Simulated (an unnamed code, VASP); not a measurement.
# Cross-check of TiC between VASP and the unnamed code, part 2 of 2

Wanted: the spread between two codes on one cell, functional and k mesh. The structure shown is the start of the unnamed-code relaxation below; VASP solves that cell, so the two are compared at the walk's first step.

VASP 6.6.1 and the unnamed code.

So far. Step 3 (VASP: single point, PBE, start cell, pair 1): The run ends at a pressure of -2.15 GPa, with forces up to 1.3 eV/Å.

### 6. VASP: single point, PBE, start cell, pair 2

Level of this step: PBE; plane waves and PAW (C, Ti_sv) (VASP).

The same cell, functional, mesh and smearing now go to VASP, with its own data sets.

Contents of INCAR:

```
SYSTEM = TiC
PREC = Accurate
ENCUT = 520
EDIFF = 1E-06
NELM = 120
ISMEAR = 0
SIGMA = 0.1
LREAL = .FALSE.
ALGO = Normal
GGA = PE
NBANDS = 22
LASPH = .TRUE.
LORBIT = 11
LWAVE = .FALSE.
LCHARG = .FALSE.
ISIF = 2
LDIPOL = .TRUE.
IDIPOL = 3
DIPOL = 0.5 0.5 0.27
LVHAR = .TRUE.
GGA_COMPAT = .FALSE.
NELMDL = -8
KPAR = 2
```

Contents of POSCAR:

```
TiC
1.0
    2.1150320000      2.1150320000      0.0000000000
   -2.1150320000      2.1150320000      0.0000000000
    0.0000000000      0.0000000000     28.1299710000
C Ti
2 2
Direct
    0.5000000000      0.5000000000      0.2296639410
    0.0000000000      0.0000000000      0.3094407740
    0.0000000000      0.0000000000      0.2329490493
    0.5000000000      0.5000000000      0.3061556658
```

Contents of KPOINTS:

```
Automatic mesh
0
Gamma
14 14 1
0 0 0
```

The projector-augmented-wave data sets are C and Ti_sv (PBE family, release 64).

Command:

```
> mpirun -np 2 vasp_std
```

Numbers of over 12 decimals in the logs are rounded to 6 here.

Log:

```text
[... set-up lines as in an earlier step ...]
 entering main loop
       N       E                     dE             d eps       ncg     rms          rms(c)
DAV:   1     0.309251235322E+03    0.30925E+03   -0.16076E+04  2008   0.122E+03
DAV:   2     0.152447247009E+00   -0.30910E+03   -0.29779E+03  2058   0.364E+02
DAV:   3    -0.433518341720E+02   -0.43504E+02   -0.42609E+02  2736   0.126E+02
DAV:   4    -0.479176523167E+02   -0.45658E+01   -0.45555E+01  2394   0.360E+01
[...]
DAV:  25    -0.354400628223E+02   -0.40808E-05   -0.89733E-08  1350   0.217E-03    0.519E-04
DAV:  26    -0.354400653949E+02   -0.25726E-05   -0.61811E-08  1194   0.115E-03    0.170E-04
DAV:  27    -0.354400658341E+02   -0.43918E-06   -0.14850E-08  1032   0.820E-04
   1 F= -.35440066E+02 E0= -.35437612E+02  d E =-.490787E-02
```

Hardware: 2 MPI ranks of Intel Xeon Platinum 8259CL at 2.50GHz (Skylake/Cascade Lake), shared host.

OUTCAR, selected parts (step 6):

```text
  Total        0.1567145      0.1567145     -0.0300513      0.0000000      0.0000000      0.0000000
  in kB        0.9976694      0.9976694     -0.1913116      0.0000000      0.0000000      0.0000000
  external PRESSURE =       0.6013424 kB  Pullay stress =       0.0000000 kB

 POSITION                                       TOTAL-FORCE (eV/Angst)
 -----------------------------------------------------------------------------------
      0.00000      2.11503      6.46044         0.000000      0.000000      0.064981
      0.00000      0.00000      8.70456        -0.000000     -0.000000     -0.064981
      0.00000      0.00000      6.55285        -0.000000     -0.000000     -0.066180
      0.00000      2.11503      8.61215         0.000000      0.000000      0.066180
 -----------------------------------------------------------------------------------
    total drift:                               -0.000000      0.000000      0.000202

  FREE ENERGIE OF THE ION-ELECTRON SYSTEM (eV)
  ---------------------------------------------------
  free  energy   TOTEN  =       -35.4400658341 eV

  energy  without entropy=      -35.4351579677  energy(sigma->0) =      -35.43761190

[... 3 further parts left out ...]
[key lines of the parts left out:]
E-fermi :  -1.7160
```

The run ends at a pressure of 0.06 GPa, with forces up to 0.066 eV/Å.

### 7. Differences

Forces (eV/Å; atoms numbered as in POSCAR):

```
atom       unnamed x, y, z          VASP x, y, z
  C1   0.000, 0.000, 0.073   0.000, 0.000, 0.065
  C2  0.000, 0.000, -0.073  0.000, 0.000, -0.065
 Ti3  0.000, 0.000, -0.070  0.000, 0.000, -0.066
 Ti4   0.000, 0.000, 0.070   0.000, 0.000, 0.066
```

The forces differ by 3.7 meV/Å r.m.s., which is 9.8 % of the r.m.s. force of 0.038 eV/Å (both taken over all components). With vacuum in the cell, a pressure given here is an average over mostly empty space and none of the material.

### 8. The unnamed code: relaxation, PBE

The two programs are compared at the cell with which this relaxation starts, whose forces are those of its first step.

The structure compared here is the start of the unnamed-code relaxation; VASP solves that cell, so the two are compared at the walk's first step.

Contents of input.yaml:

```yaml
crystal:
  lattice:
    - [2.1163446233, 2.1163446233, 0.0]
    - [-2.1163446233, 2.1163446233, 0.0]
    - [0.0, 0.0, 28.12997146]
  atoms:
    - { symbol: C, position: [0.5, 0.5, 0.2299582975] }
    - { symbol: C, position: [0.0, 0.0, 0.3091464087] }
    - { symbol: Ti, position: [0.0, 0.0, 0.232871032] }
    - { symbol: Ti, position: [0.5, 0.5, 0.3062336742] }
  periodic: [true, true, false]
kpoints:
  mp_grid: { grid: [16, 16, 1] }
hamiltonian:
  xc: pbe
  pseudopotentials: { kind: paw, paw: { folder: soft_1 } }
scf:
  occupations: { method: methfessel_paxton, width: 0.2 }
output:
  forces: true
  stress: true
  eigenvalues: true
  write_density: true
  write_potential: true
  elf: true
  volumetric_format: npy
relax:
  adjacent_minimum: "off"
  f_tol: 0.001
  max_steps: 60
  cell: { stress_2d_tol: 0.002 }
```

Command:

```
> dft run input.yaml --threads 4 --pin off --max-ram 16384MiB --backend cpu --events-out ev --progress --plain --runs-dir out
```

Log:

```text
[...]
Crystal: 4 atoms, lattice volume = 251.983 Å³
Basis set: ecut = 420 eV, 4799 PW (Γ), exchange–correlation on 48×48×384 points (8 copies of the dense FFT grid, shifted against one another)
Bands: 20, of which v1, the nominal top of the filled ones, is band 16 counted from 1 (15 counted from 0)
Symmetry: 16 space group operations
[...]
k-points: 45 of 256
[...]
--- Relaxed structure (6 steps of the walk, 5 accepted, 1 SCFs on fresh bases) ---
[...]
cell:  # Å, volume = 251.9474 Å³
    - [2.116193, 2.116193, 0.0]
    - [-2.116193, 2.116193, 0.0]
    - [0.0, 0.0, 28.12997146]
  atoms:
    - { symbol: C, position: [0.500000, 0.500000, 0.229953] }
    - { symbol: C, position: [0, 0, 0.309151] }
    - { symbol: Ti, position: [0, 0, 0.232856] }
    - { symbol: Ti, position: [0.500000, 0.500000, 0.306248] }
[key lines of the parts left out:]
SCF converged after 7 iterations
Free energy (F): -5502.561392 eV
Fermi energy:    -3.846887 eV
P = ½ c Tr σ = -0.0002 N/m
```

Run time: 28 s. Hardware: 4 threads of Arm Neoverse V2, shared host; peak memory 0.67 GiB.

### 9. VASP: single point, PBE, start cell, pair 3

The same cell, functional, mesh and smearing now go to VASP, with its own data sets.

INCAR, as its differences from that of step 6:

```diff
@@ -5,4 +5,4 @@
 NELM = 120
-ISMEAR = 0
-SIGMA = 0.1
+ISMEAR = 1
+SIGMA = 0.2
 LREAL = .FALSE.
```

Contents of POSCAR:

```
TiC
1.0
    2.1163450000      2.1163450000      0.0000000000
   -2.1163450000      2.1163450000      0.0000000000
    0.0000000000      0.0000000000     28.1299710000
C Ti
2 2
Direct
    0.5000000000      0.5000000000      0.2299582890
    0.0000000000      0.0000000000      0.3091464261
    0.0000000000      0.0000000000      0.2328710186
    0.5000000000      0.5000000000      0.3062336964
```

Contents of KPOINTS:

```
Automatic mesh
0
Gamma
16 16 1
0 0 0
```

Command:

```
> mpirun -np 2 vasp_std
```

Log:

```text
[... set-up lines as in an earlier step ...]
 entering main loop
       N       E                     dE             d eps       ncg     rms          rms(c)
DAV:   1     0.305143976548E+03    0.30514E+03   -0.16205E+04  2476   0.122E+03
DAV:   2    -0.347464727540E+00   -0.30549E+03   -0.29398E+03  2544   0.362E+02
DAV:   3    -0.435976672071E+02   -0.43250E+02   -0.42315E+02  3430   0.126E+02
DAV:   4    -0.479881145822E+02   -0.43904E+01   -0.43783E+01  2974   0.352E+01
[...]
DAV:  25    -0.354374209410E+02   -0.75482E-05   -0.16550E-07  1606   0.183E-03    0.361E-04
DAV:  26    -0.354374228282E+02   -0.18872E-05   -0.53029E-08  1518   0.996E-04    0.148E-04
DAV:  27    -0.354374233077E+02   -0.47944E-06   -0.12818E-08  1284   0.666E-04
   1 F= -.35437423E+02 E0= -.35436788E+02  d E =-.190498E-02
```

Parts of OUTCAR (step 9):

```text
  Total        0.0970462      0.0970462      0.0039331      0.0000000      0.0000000      0.0000000
  in kB        0.6170452      0.6170452      0.0250077      0.0000000      0.0000000      0.0000000
  external PRESSURE =       0.4196993 kB  Pullay stress =       0.0000000 kB

 POSITION                                       TOTAL-FORCE (eV/Angst)
 -----------------------------------------------------------------------------------
      0.00000      2.11634      6.46872        -0.000000     -0.000000     -0.007973
      0.00000      0.00000      8.69628         0.000000      0.000000      0.007973
      0.00000      0.00000      6.55065        -0.000000     -0.000000     -0.003139
      0.00000      2.11634      8.61434         0.000000      0.000000      0.003139
 -----------------------------------------------------------------------------------
    total drift:                                0.000000      0.000000      0.000231

  FREE ENERGIE OF THE ION-ELECTRON SYSTEM (eV)
  ---------------------------------------------------
  free  energy   TOTEN  =       -35.4374233077 eV

  energy  without entropy=      -35.4355183310  energy(sigma->0) =      -35.43678832

[... 3 further parts left out ...]
[key lines of the parts left out:]
E-fermi :  -1.6910
```

The run ends at a pressure of 0.04 GPa, with forces up to 0.0080 eV/Å.

### 10. Side by side

At this near-relaxed geometry the largest component of a force difference is 8 meV/Å. With vacuum in the cell, a pressure given here is an average over mostly empty space and none of the material.

### 11. Summary of results

| Quantity | Value |
| --- | --- |
| r.m.s. force difference (single point, PBE, start cell, pair 1) | 0.59 % of the r.m.s. force |
| r.m.s. force difference (single point, PBE, start cell, pair 2) | 3.7 meV/Å |
| r.m.s. force difference (single point, PBE, start cell, pair 3) | 3.7 meV/Å |

What this shows: The r.m.s. force difference is 3.7 meV/Å (single point, PBE, start cell, pair 3), within the 12 meV/Å picked in this series as the mark of a large difference. 4 further runs of this series are not shown here. How closely two codes agree says nothing of how well the functional describes the real material.

[Lines on the potential files, build, host, timing and source positions are cut from VASP's logs without a mark.]

[Logs are printed without paths, hosts, clocks, repeated set-up lines and the standing remarks that a program may print on its own settings, such as how far it seeks lower states.]

[Hosts, paths, dates, database ids (printed as entryN), source tags and the programs' standing remarks are cut or masked in the printed files.]
